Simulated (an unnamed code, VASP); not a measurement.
## Cross-check of GaCuSe2 between VASP and the unnamed code

Aim: how closely do two programs agree when they are given the same cell, functional and k mesh? The cell is taken from a series of runs on this material, whose earlier steps may have relaxed, scaled, displaced or heated it; both programs get it as it stands.

Main program and level: unnamed code; plane waves, with VASP 6.6.1 beside it; r2SCAN.

In doubt: one-shot GW on d or f shells is unsure (step 3), so the values of those runs are not to be relied on.

## 1. Starting point

It takes space group I-42d (No. 122, tetragonal). The conventional cell has a = 5.619 Å, b = 5.619 Å, c = 11.026 Å, α = 90.00°, β = 90.00°, γ = 90.00°. Nearest to Ga lie 4 Se at 2.42 Å. Nearest to Cu lie 4 Se at 2.42 Å. Nearest to Se lie 2 Ga at 2.42 Å and 2 Cu at 2.42 Å. Farther neighbours and most contacts between anions are not listed.

## 2. VASP: G0W0 gap, r2SCAN

Quasiparticle shifts depend on high empty states and on the cores, so they are the hardest test of two PAW sets.

Lines of VASP's logs that name or quote its potential files are left out.

The run reads the wave functions of an earlier VASP run, which isn't shown here.

INCAR reads:

```
SYSTEM = GaCuSe2
PREC = Accurate
ENCUT = 500
ISMEAR = 0
SIGMA = 0.01
LREAL = .FALSE.
METAGGA = R2SCAN
LASPH = .TRUE.
NBANDS = 448
ALGO = EVGW0
NELMGW = 1
ENCUTGW = 100
NOMEGA = 64
PRECFOCK = Fast
NBANDSGW = 64
LWAVE = .FALSE.
LCHARG = .FALSE.
```

POSCAR reads:

```
GaCuSe2
1.0
   -2.8095500000      2.8095500000      5.5130000000
    2.8095500000     -2.8095500000      5.5130000000
    2.8095500000      2.8095500000     -5.5130000000
Ga Cu Se
2 2 4
Direct
    0.5000000000      0.5000000000      0.0000000000
    0.2500000000      0.7500000000      0.5000000000
    0.0000000000      0.0000000000      0.0000000000
    0.7500000000      0.2500000000      0.5000000000
    0.3750000000      0.3756200000      0.5006200000
    0.6243800000      0.1250000000      0.9993800000
    0.8750000000      0.8743800000      0.4993800000
    0.1256200000      0.6250000000      0.0006200000
```

KPOINTS reads:

```
Automatic mesh
0
Gamma
4 4 4
0 0 0
```

Potentials, in the order of the species: Ga_d_GW, Cu_sv_GW and Se_GW (PBE family, release 64).

Command:

```
$ mpirun -np 16 vasp_std
```

Numbers of over 12 decimals in the logs are rounded to 6 here.

The log of the run:

```text
[banner, memory and clock lines left out]
running   16 mpi-ranks, on    1 nodes
 distrk:  each k-point on   16 cores,    1 groups
 distr:  one band on    1 cores,   16 groups

 POSCAR found type information on POSCAR GaCuSe
 POSCAR found :  3 types and       8 ions
|                                                                             |
|           W    W    AA    RRRRR   N    N  II  N    N   GGGG   !!!           |
|           W    W   A  A   R    R  NN   N  II  NN   N  G    G  !!!           |
|           W    W  A    A  R    R  N N  N  II  N N  N  G       !!!           |
|           W WW W  AAAAAA  RRRRR   N  N N  II  N  N N  G  GGG   !            |
|           WW  WW  A    A  R   R   N   NN  II  N   NN  G    G                |
|           W    W  A    A  R    R  N    N  II  N    N   GGGG   !!!           |
|                                                                             |
|     For optimal performance we recommend to set                             |
|       NCORE = 2 up to number-of-cores-per-socket                            |
|     NCORE specifies how many cores store one orbital (NPAR=cpu/NCORE).      |
|     This setting can greatly improve the performance of VASP for DFT.       |
|     The default, NCORE=1 might be grossly inefficient on modern             |
|     multi-core architectures or massively parallel machines. Do your [...]  |
|     Unfortunately you need to use the default for GW and RPA                |
|     calculations (for HF NCORE is supported but not extensively tested      |
|     yet).                                                                   |
|                                                                             |

|                                                                             |
|               ----> ADVICE to this user running VASP <----                  |
|                                                                             |
|     You enforced a specific xc type in the INCAR file but a different       |
|     [... a line on the potential file left out ...]
|     I HOPE YOU KNOW WHAT YOU ARE DOING!                                     |
|                                                                             |

|                                                                             |
|           W    W    AA    RRRRR   N    N  II  N    N   GGGG   !!!           |
|           W    W   A  A   R    R  NN   N  II  NN   N  G    G  !!!           |
|           W    W  A    A  R    R  N N  N  II  N N  N  G       !!!           |
|           W WW W  AAAAAA  RRRRR   N  N N  II  N  N N  G  GGG   !            |
|           WW  WW  A    A  R   R   N   NN  II  N   NN  G    G                |
|           W    W  A    A  R    R  N    N  II  N    N   GGGG   !!!           |
|                                                                             |
|     The default for ENCUTGWSOFT is different in this version of VASP.       |
|     please manually set ENCUTGWSOFT =100 in the INCAR file.                 |
|                                                                             |

 LDA part: xc-table for (None), standard interpolation
 found WAVECAR, reading the header
 POSCAR, INCAR and KPOINTS ok, starting setup
 FFT: planning ... GRIDC
 FFT: planning ... GRID_SOFT
 FFT: planning ... GRID
 reading WAVECAR
 the WAVECAR file was read successfully
 initial charge from wavefunction

 The Fermi energy was updated, please check that it is located mid-gap
 values below the HOMO (VB) or above the LUMO (CB) will cause erroneous energies
 E-fermi :   4.1173

 calculate exact exchange contribution
 the WAVEDER file was read successfully
|                                                                             |
|           W    W    AA    RRRRR   N    N  II  N    N   GGGG   !!!           |
|           W    W   A  A   R    R  NN   N  II  NN   N  G    G  !!!           |
|           W    W  A    A  R    R  N N  N  II  N N  N  G       !!!           |
|           W WW W  AAAAAA  RRRRR   N  N N  II  N  N N  G  GGG   !            |
|           WW  WW  A    A  R   R   N   NN  II  N   NN  G    G                |
|           W    W  A    A  R    R  N    N  II  N    N   GGGG   !!!           |
|                                                                             |
|     Automatic setting of frequency mesh for GW failed. Frequency mesh       |
|     properly not suitable for determining QP energies. Consider             |
|     increasing number of kpoints.                                           |
|                                                                             |

energies w=
    0.000    0.000    1.230    0.000    2.456    0.000    3.678    0.000
    4.893    0.000    6.097    0.000    7.291    0.000    8.471    0.000
    9.638    0.000   10.790    0.000   11.926    0.000   13.047    0.000
   14.154    0.000   15.246    0.000   16.324    0.000   17.390    0.000
   18.444    0.000   19.488    0.000   20.524    0.000   21.553    0.000
   22.576    0.000   23.597    0.000   24.616    0.000   25.636    0.000
   26.659    0.000   27.687    0.000   28.723    0.000   29.770    0.000
   30.830    0.000   31.906    0.000   33.002    0.000   34.121    0.000
   35.266    0.000   36.442    0.000   37.653    0.000   38.905    0.000
   40.203    0.000   41.553    0.000   42.962    0.000   44.438    0.000
   45.991    0.000   47.629    0.000   49.367    0.000   51.216    0.000
   53.194    0.000   55.320    0.000   57.615    0.000   60.107    0.000
   62.829    0.000   65.818    0.000   69.124    0.000   72.806    0.000
   76.938    0.000   81.615    0.000   86.958    0.000   93.128    0.000
  100.338    0.000  108.879    0.000  119.158    0.000  131.768    0.000
  147.595    0.000  168.036    0.000  195.424    0.000  233.974    0.000
 responsefunction array rank=     416
 LDA part: xc-table for (None), standard interpolation

 allocating   4 responsefunctions rank=   416
 shmem allocating  64 responsefunctions rank=   416
 response function shared by NCSHMEM nodes    1
 Doing            4  frequencies on each core in blocks of           64
NQ=   1    0.0000    0.0000    0.0000,
|.........|.........|.........|.........|.........|.........|.........|.........
 performed       3020000 updates of chi_q(r,r)
 total number of BLAS operations       3963.89 Gflops
NQ=   2    0.2500    0.0000    0.0000,
|.........|.........|.........|.........|.........|.........|.........|.........
 performed       8506000 updates of chi_q(r,r)
 total number of BLAS operations      11127.89 Gflops
NQ=   3    0.5000    0.0000    0.0000,
|.........|.........|.........|.........|.........|.........|.........|.........
 performed      13017000 updates of chi_q(r,r)
 total number of BLAS operations      16505.75 Gflops
NQ=   4    0.2500    0.2500    0.0000,
|.........|.........|.........|.........|.........|.........|.........|.........
 performed      18044000 updates of chi_q(r,r)
 total number of BLAS operations      22781.49 Gflops
NQ=   5    0.5000    0.2500    0.0000,
|.........|.........|.........|.........|.........|.........|.........|.........
 performed      23989000 updates of chi_q(r,r)
 total number of BLAS operations      30240.10 Gflops
NQ=   6   -0.2500    0.2500    0.0000,
|.........|.........|.........|.........|.........|.........|.........|.........
 performed      28558000 updates of chi_q(r,r)
 total number of BLAS operations      35856.93 Gflops
NQ=   7    0.5000    0.5000    0.0000,
|.........|.........|.........|.........|.........|.........|.........|.........
 performed      32152000 updates of chi_q(r,r)
 total number of BLAS operations      40141.15 Gflops
NQ=   8    0.2500    0.2500    0.2500,
|.........|.........|.........|.........|.........|.........|.........|.........
 performed      35344000 updates of chi_q(r,r)
 total number of BLAS operations      43986.44 Gflops
NQ=   9   -0.2500    0.2500    0.2500,
|.........|.........|.........|.........|.........|.........|.........|.........
 performed      39913000 updates of chi_q(r,r)
 total number of BLAS operations      49631.97 Gflops
NQ=  10    0.5000    0.5000    0.2500,
|.........|.........|.........|.........|.........|.........|.........|.........
 performed      44482000 updates of chi_q(r,r)
 total number of BLAS operations      55422.07 Gflops
NQ=  11   -0.2500    0.5000    0.2500,
|.........|.........|.........|.........|.........|.........|.........|.........
 performed      49968000 updates of chi_q(r,r)
 total number of BLAS operations      62166.80 Gflops
NQ=  12   -0.2500   -0.2500    0.2500,
|.........|.........|.........|.........|.........|.........|.........|.........
 performed      53619000 updates of chi_q(r,r)
 total number of BLAS operations      67149.58 Gflops
NQ=  13    0.5000    0.5000    0.5000,
|.........|.........|.........|.........|.........|.........|.........|.........
 performed      56639000 updates of chi_q(r,r)
 total number of BLAS operations      70713.06 Gflops
 resolving degeneracies of screened two electron integrals

 calculate QP shifts <psi_nk| G(iteration)W_0 |psi_nk>: iteration 1
 entering main loop
```

Parts of OUTCAR (step 2):

```text
ion  position               nearest neighbor table
   1  0.500  0.500  0.000-   7 2.42   8 2.42   5 2.42   6 2.42
   2  0.250  0.750  0.500-   5 2.42   6 2.42   8 2.42   7 2.42
   3  0.000  0.000  0.000-   6 2.42   8 2.42   7 2.42   5 2.42
   4  0.750  0.250  0.500-   5 2.42   7 2.42   6 2.42   8 2.42
   5  0.375  0.376  0.501-   2 2.42   1 2.42   4 2.42   3 2.42
   6  0.624  0.125  0.999-   2 2.42   1 2.42   4 2.42   3 2.42
   7  0.875  0.874  0.499-   1 2.42   2 2.42   3 2.42   4 2.42
   8  0.126  0.625  0.001-   1 2.42   2 2.42   3 2.42   4 2.42

  LATTYP: Found a body centered tetragonal cell.
 ALAT       =     5.6191000000
 C/A-ratio  =     1.9622359453

 Subroutine GETGRP returns: Found  8 space group operations
 (whereof  4 operations were pure point group operations)

The static configuration has the point symmetry S_4 .
 The point group associated with its full space group is D_2d.

 Found     13 irreducible k-points:

   k-points           NKPTS =     13   k-points in BZ     NKDIM =     64   number of bands    NBANDS=    448

   dimension x,y,z NGX =    50 NGY =   50 NGZ =   50
   dimension x,y,z NGXF=   100 NGYF=  100 NGZF=  100

   ENCUT  =  500.0 eV  36.75 Ry    6.06 a.u.  12.39 12.39 12.39*2*pi/ulx,y,z

   NELECT =      88.0000    total number of electrons

  energy-cutoff  :      500.00
  volume of cell :      174.07
      direct lattice vectors                 reciprocal lattice vectors
    -2.809550000  2.809550000  5.513000000     0.000000000  0.177964443  0.090694722
     2.809550000 -2.809550000  5.513000000     0.177964443  0.000000000  0.090694722
     2.809550000  2.809550000 -5.513000000     0.177964443  0.177964443  0.000000000

 k-points in reciprocal lattice and weights: Automatic mesh
   0.00000000  0.00000000  0.00000000       0.016
   0.25000000  0.00000000  0.00000000       0.125
   0.50000000  0.00000000  0.00000000       0.062
   0.25000000  0.25000000  0.00000000       0.125
   0.50000000  0.25000000  0.00000000       0.250
  -0.25000000  0.25000000  0.00000000       0.062
   0.50000000  0.50000000  0.00000000       0.031
   0.25000000  0.25000000  0.25000000       0.031
  -0.25000000  0.25000000  0.25000000       0.062
   0.50000000  0.50000000  0.25000000       0.062
  -0.25000000  0.50000000  0.25000000       0.125
  -0.25000000 -0.25000000  0.25000000       0.031
   0.50000000  0.50000000  0.50000000       0.016

 E-fermi :   4.1173

 QP shifts <psi_nk| G(iteration)W_0 |psi_nk>: iteration 1
 for sc-GW calculations column KS-energies equals QP-energies in previous step
 and V_xc(KS)=  KS-energies - (<T + V_ion + V_H > + <T+V_H+V_ion>^1  + <V_x>^1)
 k-point   1 :       0.0000    0.0000    0.0000
  band No.  KS-energies  QP-energies   sigma(KS)   V_xc(KS)     V^pw_x(r,r')   Z            occupation Imag(sigma)
    ...
     41       2.3345       1.8898     -28.8023     -28.1659     -36.0992       0.6988       2.0000       0.9215
     42       3.6813       3.3541     -22.5996     -22.1613     -26.8420       0.7465       2.0000       0.5263
     43       3.6813       3.3541     -22.5996     -22.1613     -26.8420       0.7465       2.0000       0.5263
     44       3.8115       3.4705     -22.8831     -22.4260     -27.2070       0.7459       2.0000       0.5314
     45       4.4231       4.9489     -10.5560     -11.2048      -7.4550       0.8104       0.0000      -0.2741
     46       5.9575       6.2266     -10.3772     -10.7094      -7.3878       0.8099       0.0000      -0.3205
     47       6.3283       6.9107     -12.2551     -12.9841      -9.3078       0.7989       0.0000      -0.3317
     48       8.0993       8.5737      -9.8979     -10.4860      -6.0317       0.8066       0.0000      -0.4435
    ...

 k-point   2 :       0.2500    0.0000    0.0000
  band No.  KS-energies  QP-energies   sigma(KS)   V_xc(KS)     V^pw_x(r,r')   Z            occupation Imag(sigma)
    ...
     41       2.4274       1.9915     -27.3464     -26.7309     -34.0510       0.7082       2.0000       0.8583
     42       2.8255       2.4503     -25.8657     -25.3443     -31.7199       0.7198       2.0000       0.7451
     43       3.2100       2.8358     -23.3303     -22.8229     -28.1404       0.7378       2.0000       0.6126
     44       3.5778       3.2114     -23.1002     -22.6062     -27.6701       0.7418       2.0000       0.5692
     45       5.6922       6.2942     -11.8256     -12.5773      -8.9112       0.8009       0.0000      -0.2970
     46       6.6225       7.2426     -11.7617     -12.5370      -8.5952       0.7999       0.0000      -0.3608
     47       6.9144       7.2350     -10.2160     -10.6121      -6.9296       0.8095       0.0000      -0.3657
     48       7.4638       7.9031     -10.1947     -10.7382      -6.6008       0.8083       0.0000      -0.3971
    ...

 k-point   3 :       0.5000    0.0000    0.0000
  band No.  KS-energies  QP-energies   sigma(KS)   V_xc(KS)     V^pw_x(r,r')   Z            occupation Imag(sigma)
    ...
     41       2.5032       2.1050     -28.0464     -27.4816     -34.9363       0.7051       2.0000       0.8743
     42       2.6317       2.2020     -26.6480     -26.0451     -33.0799       0.7127       2.0000       0.8225
     43       2.7466       2.3201     -25.9136     -25.3197     -31.9786       0.7182       2.0000       0.7755
     44       3.2764       2.8661     -23.8000     -23.2416     -28.8756       0.7348       2.0000       0.6417
     45       6.2691       6.9825     -11.5667     -12.4593      -8.2892       0.7992       0.0000      -0.3559
     46       6.6642       7.3343     -11.0393     -11.8752      -7.5725       0.8016       0.0000      -0.3852
     47       7.3374       7.7244      -9.5089      -9.9868      -5.8136       0.8099       0.0000      -0.4063
     48       8.3047       8.8479     -10.2170     -10.8917      -6.2386       0.8051       0.0000      -0.4608
    ...

 k-point   4 :       0.2500    0.2500    0.0000
  band No.  KS-energies  QP-energies   sigma(KS)   V_xc(KS)     V^pw_x(r,r')   Z            occupation Imag(sigma)
    ...
     41       2.5217       2.0691     -26.3196     -25.6858     -32.7030       0.7141       2.0000       0.8324
     42       2.7302       2.3034     -26.0727     -25.4772     -32.2410       0.7167       2.0000       0.7855
     43       3.3528       2.9825     -23.5637     -23.0614     -28.4084       0.7372       2.0000       0.6057
     44       3.4025       3.0192     -23.4679     -22.9488     -28.2902       0.7385       2.0000       0.6050
     45       5.4536       6.0433     -10.9550     -11.6880      -7.8078       0.8045       0.0000      -0.3115
     46       6.1860       6.7608     -11.6793     -12.3969      -8.6422       0.8011       0.0000      -0.3346
     47       6.9757       7.3470      -9.9485     -10.4065      -6.4182       0.8107       0.0000      -0.3758
     48       7.1505       7.4988      -9.8247     -10.2542      -6.2824       0.8109       0.0000      -0.3810
    ...

[... 4 further parts left out ...]
```

This run has no spin polarisation, so a moment on Cu, if there is one, isn't seen. The PAW data sets were made with PBE, which is usual practice but a small mismatch for other functionals.

## Going back to the frequency grid

One thing was left open. The log of VASP's run of step 2 says:

```text
 -----------------------------------------------------------------------------
|                                                                             |
|           W    W    AA    RRRRR   N    N  II  N    N   GGGG   !!!           |
|           W    W   A  A   R    R  NN   N  II  NN   N  G    G  !!!           |
|           W    W  A    A  R    R  N N  N  II  N N  N  G       !!!           |
|           W WW W  AAAAAA  RRRRR   N  N N  II  N  N N  G  GGG   !            |
|           WW  WW  A    A  R   R   N   NN  II  N   NN  G    G                |
|           W    W  A    A  R    R  N    N  II  N    N   GGGG   !!!           |
|                                                                             |
|     Automatic setting of frequency mesh for GW failed. Frequency mesh       |
|     properly not suitable for determining QP energies. Consider             |
|     increasing number of kpoints.                                           |
|                                                                             |
 -----------------------------------------------------------------------------
```

NOMEGA = 64 has to cover frequencies up to 234 eV, and near 10 eV its points are 1.15 eV apart. Its first step, 1.23 eV, is too large beside a starting gap of 0.61 eV. The warning suggests more k points, but the grid itself can be refined on the same mesh. Unless CSHIFT is set, fewer frequencies also mean a wider broadening of the response, and a wide broadening shifts the quasiparticle levels.

The rerun takes more frequencies, sets the end of the grid's dense part (OMEGAMAX), and fixes CSHIFT so that grid and broadening can be tested one at a time. After a fresh ground state and empty bands, the GW step runs with these changes:

```diff
-NOMEGA = 64
+NOMEGA = 384
+MAXMEM = 1400
+OMEGAMAX = 30
+CSHIFT = 0.2
```

MAXMEM only caps each rank's memory. Started by `mpirun -np 32 vasp_std`, it gives these band edges in OUTCAR:

```text
 k-point   1 :       0.0000    0.0000    0.0000
  band No.  KS-energies  QP-energies   sigma(KS)   V_xc(KS)     V^pw_x(r,r')   Z            occupation Imag(sigma)
    ...
     44       3.8115       3.7052     -22.5779     -22.4260     -27.2070       0.6999       2.0000       0.0663
     45       4.4231       4.7624     -10.7635     -11.2048      -7.4550       0.7687       0.0000      -0.0441
```

The series that tests it:

| run | NOMEGA | OMEGAMAX (eV) | CSHIFT (eV) | spacing near 10 eV (eV) | grid warning | gap (eV) |
| --- | --- | --- | --- | --- | --- | --- |
| first run | 64 | default | default | 1.15 | yes | 1.478 |
| the same again | 64 | default | default | 1.15 | yes | 1.478 |
| test | 192 | 30 | 0.4 | 0.24 | no | 1.110 |
| test | 192 | 30 | 0.2 | 0.24 | no | 1.064 |
| rerun | 384 | 30 | 0.2 | 0.15 | no | 1.057 |
| test | 384 | 30 | 0.1 | 0.15 | no | 1.035 |

Doubling the grid from 192 to 384 points moves the gap by 7 meV, and the warning is gone. Halving the broadening from 0.4 to 0.2 eV moves it by 46 meV, and halving it again by 22 meV. That leaves about 0.06 eV of doubt from the frequency integration. The first run was on 16 MPI ranks of AMD EPYC 7R43 (Zen 3), shared host. The new runs used another build of VASP 6.6.1, on 32 MPI ranks of AMD EPYC (Zen 4) in a virtual machine, shared host.

The quasiparticle gap on this mesh is 1.06 eV, not 1.48 eV: the first grid put it 0.42 eV (40 %) too high. Anything else that rests on VASP's first quasiparticle levels still carries the first grid's error. The reruns keep the bands, response cutoff and k mesh of the first, so they say nothing about convergence in those.

(Part 1 of 2 ends here.)

[Lines on the potential files, build, host, timing and source positions are cut from VASP's logs without a mark.]

[Logs are printed without paths, hosts, clocks, repeated set-up lines and the standing remarks that a program may print on its own settings, such as how far it seeks lower states.]

[Hosts, paths, dates, database ids (printed as entryN), source tags and the programs' standing remarks are cut or masked in the printed files.]

[VASP runs that did not converge can be left out without a line of their own.]
